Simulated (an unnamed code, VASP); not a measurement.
# WS2 in two plane-wave programs

Wanted: the spread between two codes on one cell, functional and k mesh. The cell is taken from a series of runs on this material, whose earlier steps may have relaxed, scaled, displaced or heated it; both programs get it as it stands.

Program: unnamed-code development build. Level of theory: plane waves, with VASP 6.6.1 beside it; PBE. Results are calculated unless marked as measured.

In doubt: GW ran without a cut-off Coulomb interaction for the vacuum (step 3), so the values of those runs are not to be relied on.

## 1. Starting point

The cell holds 6 atoms: 2 W and 4 S. Its edges and angles: a = 3.157 Å, b = 3.157 Å, c = 22.200 Å, α = 90.0°, β = 90.0°, γ = 120.0°. Vacuum lies along c.

## 2. VASP: G0W0 gap, PBE

Quasiparticle shifts depend on high empty states and on the cores, so they are the hardest test of two PAW sets.

Lines of VASP's logs that name or quote its potential files are left out.

The run reads the wave functions of an earlier VASP run, which isn't shown here.

INCAR reads:

```
SYSTEM = WS2
PREC = Accurate
ENCUT = 340
ISMEAR = 0
SIGMA = 0.01
LREAL = .FALSE.
GGA = PE
NBANDS = 275
LASPH = .TRUE.
ALGO = EVGW0
NELMGW = 1
ENCUTGW = 69
NOMEGA = 64
PRECFOCK = Fast
NBANDSGW = 34
LWAVE = .FALSE.
LCHARG = .FALSE.
```

POSCAR reads:

```
WS2
1.0
    3.1567509194      0.0000000000      0.0000000000
   -1.5783754597      2.7338264896      0.0000000000
    0.0000000000      0.0000000000     22.2000000000
W S
2 4
Direct
    0.3333333333      0.6666666667      0.3626386438
    0.6666666667      0.3333333333      0.6373613562
    0.6666666667      0.3333333333      0.4335762724
    0.6666666667      0.3333333333      0.2916187618
    0.3333333333      0.6666666667      0.7083812382
    0.3333333333      0.6666666667      0.5664237276
```

KPOINTS reads:

```
Automatic mesh
0
Gamma
6 6 1
0 0 0
```

Potentials, in the order of the species: W_sv_GW and S_GW (PBE family, release 64).

Run with:

```console
> export OMP_NUM_THREADS=3
> mpirun -np 1 vasp_std
```

Numbers of over 12 decimals in the logs are rounded to 6 here.

Log:

```text
[banner, memory and clock lines left out]
running    1 mpi-ranks, on    1 nodes
 distrk:  each k-point on    1 cores,    1 groups
 distr:  one band on    1 cores,    1 groups
 Offloading initialized ...    1 GPUs detected
 POSCAR found type information on POSCAR W S
 POSCAR found :  2 types and       6 ions
|                                                                             |
|           W    W    AA    RRRRR   N    N  II  N    N   GGGG   !!!           |
|           W    W   A  A   R    R  NN   N  II  NN   N  G    G  !!!           |
|           W    W  A    A  R    R  N N  N  II  N N  N  G       !!!           |
|           W WW W  AAAAAA  RRRRR   N  N N  II  N  N N  G  GGG   !            |
|           WW  WW  A    A  R   R   N   NN  II  N   NN  G    G                |
|           W    W  A    A  R    R  N    N  II  N    N   GGGG   !!!           |
|                                                                             |
|     The default for ENCUTGWSOFT is different in this version of VASP.       |
|     please manually set ENCUTGWSOFT =69 in the INCAR file.                  |
|                                                                             |

 LDA part: xc-table for (Slater+PW92), standard interpolation
 found WAVECAR, reading the header
 POSCAR, INCAR and KPOINTS ok, starting setup
 FFT: planning ... GRIDC
 FFT: planning ... GRID_SOFT
 FFT: planning ... GRID
 reading WAVECAR
 the WAVECAR file was read successfully
 initial charge from wavefunction

 The Fermi energy was updated, please check that it is located mid-gap
 values below the HOMO (VB) or above the LUMO (CB) will cause erroneous energies
 E-fermi :   2.5761

 calculate exact exchange contribution
 the WAVEDER file was read successfully
|                                                                             |
|           W    W    AA    RRRRR   N    N  II  N    N   GGGG   !!!           |
|           W    W   A  A   R    R  NN   N  II  NN   N  G    G  !!!           |
|           W    W  A    A  R    R  N N  N  II  N N  N  G       !!!           |
|           W WW W  AAAAAA  RRRRR   N  N N  II  N  N N  G  GGG   !            |
|           WW  WW  A    A  R   R   N   NN  II  N   NN  G    G                |
|           W    W  A    A  R    R  N    N  II  N    N   GGGG   !!!           |
|                                                                             |
|     Automatic setting of frequency mesh for GW failed. Frequency mesh       |
|     properly not suitable for determining QP energies. Consider             |
|     increasing number of kpoints.                                           |
|                                                                             |

energies w=
    0.000    0.000    0.804    0.000    1.607    0.000    2.406    0.000
    3.200    0.000    3.987    0.000    4.767    0.000    5.539    0.000
    6.301    0.000    7.053    0.000    7.795    0.000    8.527    0.000
    9.249    0.000    9.962    0.000   10.666    0.000   11.361    0.000
   12.049    0.000   12.731    0.000   13.407    0.000   14.079    0.000
   14.748    0.000   15.415    0.000   16.081    0.000   16.749    0.000
   17.419    0.000   18.093    0.000   18.773    0.000   19.461    0.000
   20.158    0.000   20.867    0.000   21.590    0.000   22.329    0.000
   23.086    0.000   23.866    0.000   24.671    0.000   25.503    0.000
   26.369    0.000   27.271    0.000   28.216    0.000   29.207    0.000
   30.254    0.000   31.361    0.000   32.540    0.000   33.799    0.000
   35.150    0.000   36.609    0.000   38.191    0.000   39.917    0.000
   41.812    0.000   43.905    0.000   46.235    0.000   48.848    0.000
   51.804    0.000   55.178    0.000   59.071    0.000   63.617    0.000
   68.997    0.000   75.466    0.000   83.393    0.000   93.330    0.000
  106.143    0.000  123.274    0.000  147.316    0.000  183.444    0.000
 responsefunction array rank=     258
 LDA part: xc-table for (Slater+PW92), standard interpolation

 allocating  64 responsefunctions rank=   258
 shmem allocating  64 responsefunctions rank=   258
 response function shared by NCSHMEM nodes    1
 Doing            64  frequencies on each core in blocks of            64
NQ=   1    0.0000    0.0000    0.0000,
|.........|.........|.........|.........|.........|.........|.........|.........
 performed        597000 updates of chi_q(r,r)
 total number of BLAS operations        291.39 Gflops
NQ=   2    0.1667    0.0000    0.0000,
|.........|.........|.........|.........|.........|.........|.........|.........
 performed       1624000 updates of chi_q(r,r)
 total number of BLAS operations        764.69 Gflops
NQ=   3    0.3333    0.0000    0.0000,
|.........|.........|.........|.........|.........|.........|.........|.........
 performed       2651000 updates of chi_q(r,r)
 total number of BLAS operations       1270.07 Gflops
NQ=   4    0.5000    0.0000    0.0000,
|.........|.........|.........|.........|.........|.........|.........|.........
 performed       3435000 updates of chi_q(r,r)
 total number of BLAS operations       1687.58 Gflops
NQ=   5    0.1667    0.1667    0.0000,
|.........|.........|.........|.........|.........|.........|.........|.........
 performed       4462000 updates of chi_q(r,r)
 total number of BLAS operations       2184.84 Gflops
NQ=   6    0.3333    0.1667    0.0000,
|.........|.........|.........|.........|.........|.........|.........|.........
 performed       5601000 updates of chi_q(r,r)
 total number of BLAS operations       2772.88 Gflops
NQ=   7    0.3333    0.3333    0.0000,
|.........|.........|.........|.........|.........|.........|.........|.........
 performed       6291000 updates of chi_q(r,r)
 total number of BLAS operations       3140.59 Gflops
 resolving degeneracies of screened two electron integrals

 calculate QP shifts <psi_nk| G(iteration)W_0 |psi_nk>: iteration 1
 entering main loop
```

Parts of OUTCAR (step 2):

```text
ion  position               nearest neighbor table
   1  0.333  0.667  0.363-   3 2.41   3 2.41   3 2.41   4 2.41   4 2.41   4 2.41
   2  0.667  0.333  0.637-   6 2.41   6 2.41   6 2.41   5 2.41   5 2.41   5 2.41
   3  0.667  0.333  0.434-   1 2.41   1 2.41   1 2.41
   4  0.667  0.333  0.292-   1 2.41   1 2.41   1 2.41
   5  0.333  0.667  0.708-   2 2.41   2 2.41   2 2.41
   6  0.333  0.667  0.566-   2 2.41   2 2.41   2 2.41

  LATTYP: Found a hexagonal cell.
 ALAT       =     3.1567509194
 C/A-ratio  =     7.0325472509

 Subroutine GETGRP returns: Found 12 space group operations
 (whereof 12 operations were pure point group operations)

The static configuration has the point symmetry D_3d.

 Found      7 irreducible k-points:

   k-points           NKPTS =      7   k-points in BZ     NKDIM =     36   number of bands    NBANDS=    275

   dimension x,y,z NGX =    20 NGY =   20 NGZ =  140
   dimension x,y,z NGXF=    40 NGYF=   40 NGZF=  280

   ENCUT  =  340.0 eV  24.99 Ry    5.00 a.u.   4.75  4.75 33.38*2*pi/ulx,y,z

   NELECT =      52.0000    total number of electrons

  energy-cutoff  :      340.00
  volume of cell :      191.59
      direct lattice vectors                 reciprocal lattice vectors
     3.156750919  0.000000000  0.000000000     0.316781408  0.182893831 -0.000000000
    -1.578375460  2.733826490  0.000000000     0.000000000  0.365787662  0.000000000
     0.000000000  0.000000000 22.200000000     0.000000000 -0.000000000  0.045045045

 k-points in reciprocal lattice and weights: Automatic mesh
   0.00000000  0.00000000  0.00000000       0.028
   0.16666667  0.00000000  0.00000000       0.167
   0.33333333  0.00000000  0.00000000       0.167
   0.50000000  0.00000000  0.00000000       0.083
   0.16666667  0.16666667  0.00000000       0.167
   0.33333333  0.16666667  0.00000000       0.333
   0.33333333  0.33333333  0.00000000       0.056

 E-fermi :   2.5761

 QP shifts <psi_nk| G(iteration)W_0 |psi_nk>: iteration 1
 for sc-GW calculations column KS-energies equals QP-energies in previous step
 and V_xc(KS)=  KS-energies - (<T + V_ion + V_H > + <T+V_H+V_ion>^1  + <V_x>^1)
 k-point   1 :       0.0000    0.0000    0.0000
  band No.  KS-energies  QP-energies   sigma(KS)   V_xc(KS)     V^pw_x(r,r')   Z            occupation Imag(sigma)
    ...
     23      -0.0709      -0.1672     -15.3293     -15.2039     -17.1438       0.7685       2.0000       0.2048
     24      -0.0709      -0.1672     -15.3293     -15.2039     -17.1438       0.7685       2.0000       0.2048
     25       1.1548       1.0331     -14.2018     -14.0441     -15.2912       0.7724       2.0000       0.1585
     26       1.8928       1.8907     -14.8811     -14.8784     -15.7842       0.7718       2.0000       0.1224
     27       4.4026       5.2691     -13.8146     -14.9352     -10.3260       0.7733       0.0000      -0.2384
     28       4.4026       5.2691     -13.8146     -14.9352     -10.3260       0.7733       0.0000      -0.2384
     29       4.4194       5.2985     -13.7523     -14.8896     -10.2312       0.7729       0.0000      -0.2409
     30       4.4194       5.2985     -13.7523     -14.8896     -10.2312       0.7729       0.0000      -0.2409
    ...

 k-point   2 :       0.1667    0.0000    0.0000
  band No.  KS-energies  QP-energies   sigma(KS)   V_xc(KS)     V^pw_x(r,r')   Z            occupation Imag(sigma)
    ...
     23      -0.1162      -0.4184     -13.9784     -13.5850     -16.2215       0.7682       2.0000       0.2383
     24       0.2795      -0.0348     -13.8140     -13.4056     -16.0307       0.7696       2.0000       0.2308
     25       0.9790       0.8819     -14.5819     -14.4559     -15.8212       0.7701       2.0000       0.1711
     26       1.2201       1.1744     -14.7714     -14.7121     -15.9444       0.7707       2.0000       0.1555
     27       3.7487       4.4653     -13.1604     -14.0843      -9.8997       0.7756       0.0000      -0.2190
     28       4.0427       4.8098     -13.2943     -14.2843      -9.9591       0.7749       0.0000      -0.2352
     29       4.1487       4.9567     -13.8943     -14.9449     -10.6067       0.7691       0.0000      -0.2359
     30       4.2859       5.1146     -13.9975     -15.0772     -10.6428       0.7675       0.0000      -0.2476
    ...

 k-point   3 :       0.3333    0.0000    0.0000
  band No.  KS-energies  QP-energies   sigma(KS)   V_xc(KS)     V^pw_x(r,r')   Z            occupation Imag(sigma)
    ...
     23      -0.1090      -0.3243     -14.6044     -14.3237     -16.8185       0.7671       2.0000       0.2359
     24      -0.0351      -0.2363     -14.6745     -14.4125     -16.8512       0.7677       2.0000       0.2306
     25       0.1673      -0.0055     -14.2092     -13.9850     -15.7532       0.7706       2.0000       0.2157
     26       0.3259       0.1813     -14.3943     -14.2066     -15.9206       0.7704       2.0000       0.2058
     27       3.9045       4.6443     -13.6466     -14.6024     -10.1316       0.7741       0.0000      -0.2383
     28       4.0514       4.9051     -14.7294     -15.8413     -11.1554       0.7678       0.0000      -0.2492
     29       4.1458       5.0101     -14.7960     -15.9235     -11.1951       0.7665       0.0000      -0.2555
     30       4.2811       5.0697     -13.7873     -14.8098     -10.1899       0.7712       0.0000      -0.2609
    ...

 k-point   4 :       0.5000    0.0000    0.0000
  band No.  KS-energies  QP-energies   sigma(KS)   V_xc(KS)     V^pw_x(r,r')   Z            occupation Imag(sigma)
    ...
     23       0.2003      -0.0393     -14.2689     -13.9578     -16.4486       0.7702       2.0000       0.2218
     24       0.3180       0.0961     -14.3584     -14.0707     -16.5016       0.7713       2.0000       0.2155
     25       0.4675       0.2140     -13.8144     -13.4878     -15.4196       0.7765       2.0000       0.1978
     26       0.5661       0.3555     -14.0446     -13.7730     -15.5903       0.7753       2.0000       0.1919
     27       4.4304       5.3566     -15.6898     -16.9064     -11.7430       0.7613       0.0000      -0.2916
     28       4.4559       5.3832     -15.6986     -16.9175     -11.7385       0.7608       0.0000      -0.2942
     29       4.7768       5.6092     -14.6177     -15.7049     -10.6153       0.7656       0.0000      -0.3144
     30       4.9376       5.8113     -15.0867     -16.2314     -11.0078       0.7633       0.0000      -0.3318
    ...

[... 3 further parts left out ...]
```

This run has no spin polarisation, so a moment on W, if there is one, isn't seen.

## A fault in the set-up: too few frequencies

One thing was left open. The log of VASP's run of step 2 says:

```text
 -----------------------------------------------------------------------------
|                                                                             |
|           W    W    AA    RRRRR   N    N  II  N    N   GGGG   !!!           |
|           W    W   A  A   R    R  NN   N  II  NN   N  G    G  !!!           |
|           W    W  A    A  R    R  N N  N  II  N N  N  G       !!!           |
|           W WW W  AAAAAA  RRRRR   N  N N  II  N  N N  G  GGG   !            |
|           WW  WW  A    A  R   R   N   NN  II  N   NN  G    G                |
|           W    W  A    A  R    R  N    N  II  N    N   GGGG   !!!           |
|                                                                             |
|     Automatic setting of frequency mesh for GW failed. Frequency mesh       |
|     properly not suitable for determining QP energies. Consider             |
|     increasing number of kpoints.                                           |
|                                                                             |
 -----------------------------------------------------------------------------
```

The input set NOMEGA = 64 and nothing else about the grid, which reaches 183 eV with a spacing of 0.70 eV near 10 eV. Its first step, 0.80 eV, is too large beside a starting gap of 1.37 eV. The warning suggests more k points, but the grid itself can be refined on the same mesh. Unless CSHIFT is set, fewer frequencies also mean a wider broadening of the response, and a wide broadening shifts the quasiparticle levels.

The cure is more frequencies, with the end of the grid's dense part (OMEGAMAX) set by hand. CSHIFT is fixed as well, or the broadening would change with every grid. After a fresh ground state and empty bands, the GW step runs with these changes:

```diff
-NOMEGA = 64
+NOMEGA = 384
+MAXMEM = 1400
+OMEGAMAX = 30
+CSHIFT = 0.2
```

MAXMEM only caps each rank's memory. Started by `mpirun -np 25 vasp_std`, it gives these band edges in OUTCAR:

```text
 k-point   1 :       0.0000    0.0000    0.0000
  band No.  KS-energies  QP-energies   sigma(KS)   V_xc(KS)     V^pw_x(r,r')   Z            occupation Imag(sigma)
    ...
     26       1.8928       1.9440     -14.8118     -14.8784     -15.7842       0.7682       2.0000       0.0169
    ...
 k-point   5 :       0.1667    0.1667    0.0000
  band No.  KS-energies  QP-energies   sigma(KS)   V_xc(KS)     V^pw_x(r,r')   Z            occupation Imag(sigma)
    ...
     27       3.2594       3.8303     -13.2420     -13.9810      -9.9693       0.7725       0.0000      -0.0349
```

The series that tests it:

| run | NOMEGA | OMEGAMAX (eV) | CSHIFT (eV) | spacing near 10 eV (eV) | grid warning | gap (eV) |
| --- | --- | --- | --- | --- | --- | --- |
| first run | 64 | default | default | 0.70 | yes | 2.043 |
| the same again | 64 | default | default | 0.70 | yes | 2.043 |
| test | 192 | 30 | 0.4 | 0.29 | no | 1.904 |
| test | 192 | 30 | 0.2 | 0.29 | no | 1.886 |
| rerun | 384 | 30 | 0.2 | 0.15 | no | 1.886 |

Doubling the grid from 192 to 384 points moves the gap by 1 meV, and the warning is gone. Halving the broadening from 0.4 to 0.2 eV moves it by 19 meV. The rerun is thus converged in the frequency integration to about 0.02 eV. Differences are taken before rounding. The first run was on 1 × NVIDIA H100 80GB HBM3 (shared with other runs) with 1 MPI rank × 3 threads of AMD EPYC 7R13 (Zen 3), shared host. The new runs used another build of VASP 6.6.1, on 25 MPI ranks of AMD EPYC (Zen 4) in a virtual machine, shared host.

The quasiparticle gap on this mesh is 1.89 eV, not 2.04 eV: the first grid put it 0.16 eV (8 %) too high. The smallest direct gap goes from 2.67 to 2.52 eV. Any other number that rests on VASP's first quasiparticle levels is still that of the coarse grid. Convergence in the bands, the response cutoff and the k mesh is a separate matter, which this test doesn't settle.

(Part 1 of 2 ends here.)

[Lines on the potential files, build, host, timing and source positions are cut from VASP's logs without a mark.]

[Logs are printed without paths, hosts, clocks, repeated set-up lines and the standing remarks that a program may print on its own settings, such as how far it seeks lower states.]

[Hosts, paths, dates, database ids (printed as entryN), source tags and the programs' standing remarks are cut or masked in the printed files.]

[VASP runs that did not converge can be left out without a line of their own.]
